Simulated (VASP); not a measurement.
Crystal: Si2Ge.

```
Si Ge
1.0
     2.89241    0.00000    0.00000
    -1.44620    2.50490    0.00000
     0.00000    0.00000   13.71294
Si Ge
4 2
Direct
  0.33333 0.66667 0.00000
  0.66667 0.33333 0.83333
  0.66667 0.33333 0.16667
  0.66667 0.33333 0.50000
  0.33333 0.66667 0.66667
  0.33333 0.66667 0.33333
```

| Quantity | Value |
| --- | --- |
| Program | VASP 6.6.1 |
| Task | relaxation of cell and atoms |
| Functional | PBE |
| Potentials or basis | VASP PAW PBE potentials, release 64 (Si, Ge_d) |
| Cutoff | 600 eV |
| k mesh | 6 × 6 × 2 |
| Occupations | gaussian, width 0.1 eV |
| Spin | no spin polarisation |

At the start: pressure -0.5 GPa; volume 16.56 Å³/atom.

**Question.** Where does the relaxation end?

**Answer.** Over 13 steps the energy falls by 28.5 meV/atom and the volume is 16.64 Å³/atom (+0.5 %); space group P-6m2 (No. 187, to 0.05 Å).

The path:
```csv
step,energy change (eV),largest force (eV/Å),pressure (GPa),volume (Å³)
1,0.0000,0.4928,-0.49,99.35
2,-0.0660,0.5509,0.24,98.60
3,-0.1316,0.4935,0.55,97.67
4,-0.0753,0.3734,2.77,95.54
5,-0.1446,0.3021,0.43,99.14
6,-0.1457,0.2523,-0.93,101.91
7,-0.1536,0.2766,-0.27,100.65
8,-0.1536,0.2798,-0.21,100.53
9,-0.1623,0.1875,-0.14,100.52
10,-0.1660,0.0624,0.00,100.51
11,-0.1700,0.0601,-0.33,100.50
12,-0.1701,0.0712,-0.29,100.49
13,-0.1711,0.0364,0.11,99.82
```

Final structure:
```
Si Ge
1.0
     3.07580    0.00000    0.00000
    -1.53790    2.66372    0.00000
     0.00000    0.00000   12.18377
Si Ge
4 2
Direct
  0.33333 0.66667 0.00000
  0.66667 0.33333 0.84562
  0.66667 0.33333 0.15438
  0.66667 0.33333 0.50000
  0.33333 0.66667 0.67459
  0.33333 0.66667 0.32541
```

Caveat: the k points lie up to 0.39 Å⁻¹ apart in the final cell.

The PBE cell relaxation behind this (6 atoms in its input) took 3.3 min of wall time on one MPI rank of Intel Xeon 6975P-C (Granite Rapids). The command was `mpirun -np 1 vasp_std > vasp.out`. The host was shared with other jobs, which can slow a run.

Follow-up:

There is a warning in the output of the VASP run above:

```
Your highest band is occupied at some k-points! Unless you are
performing a calculation for an insulator or semiconductor, without
unoccupied bands, you have included TOO FEW BANDS!! Please increase
the parameter NBANDS in file INCAR to ensure that the highest band
is unoccupied at all k-points. It is always recommended to include
a few unoccupied bands to accelerate the convergence of
molecular-dynamics runs (even for insulators or semiconductors),
since the presence of unoccupied bands improves wavefunction
prediction and helps to suppress 'band-crossings'.
```

With 26 bands the highest one wasn't always empty. A run without an empty band can't tell whether further states should be occupied, and if they should, its results are off.

The run was repeated with this line in the INCAR, all else as before:

```
NBANDS = 37
```

The warning no longer appears.

|  | first run | second run |
| --- | --- | --- |
| energy per atom, σ → 0 (eV) | -4.5829 | -4.5992 |
| relaxed volume per atom (Å³) | 16.64 | 16.44 |
| relaxed length of the first cell vector (Å) | 3.076 | 2.967 |
| relaxed length of the third cell vector (Å) | 12.184 | 12.938 |

The two relaxations end in noticeably different cells, so the difference may come largely from reaching another minimum, and not from the setting alone. The second run's values belong to that other cell.

Both runs used VASP 6.6.1, the later one in a build with local bug fixes that don't change this comparison. The second took 10 min on one core of an Intel Xeon 6975P-C, on a shared host.
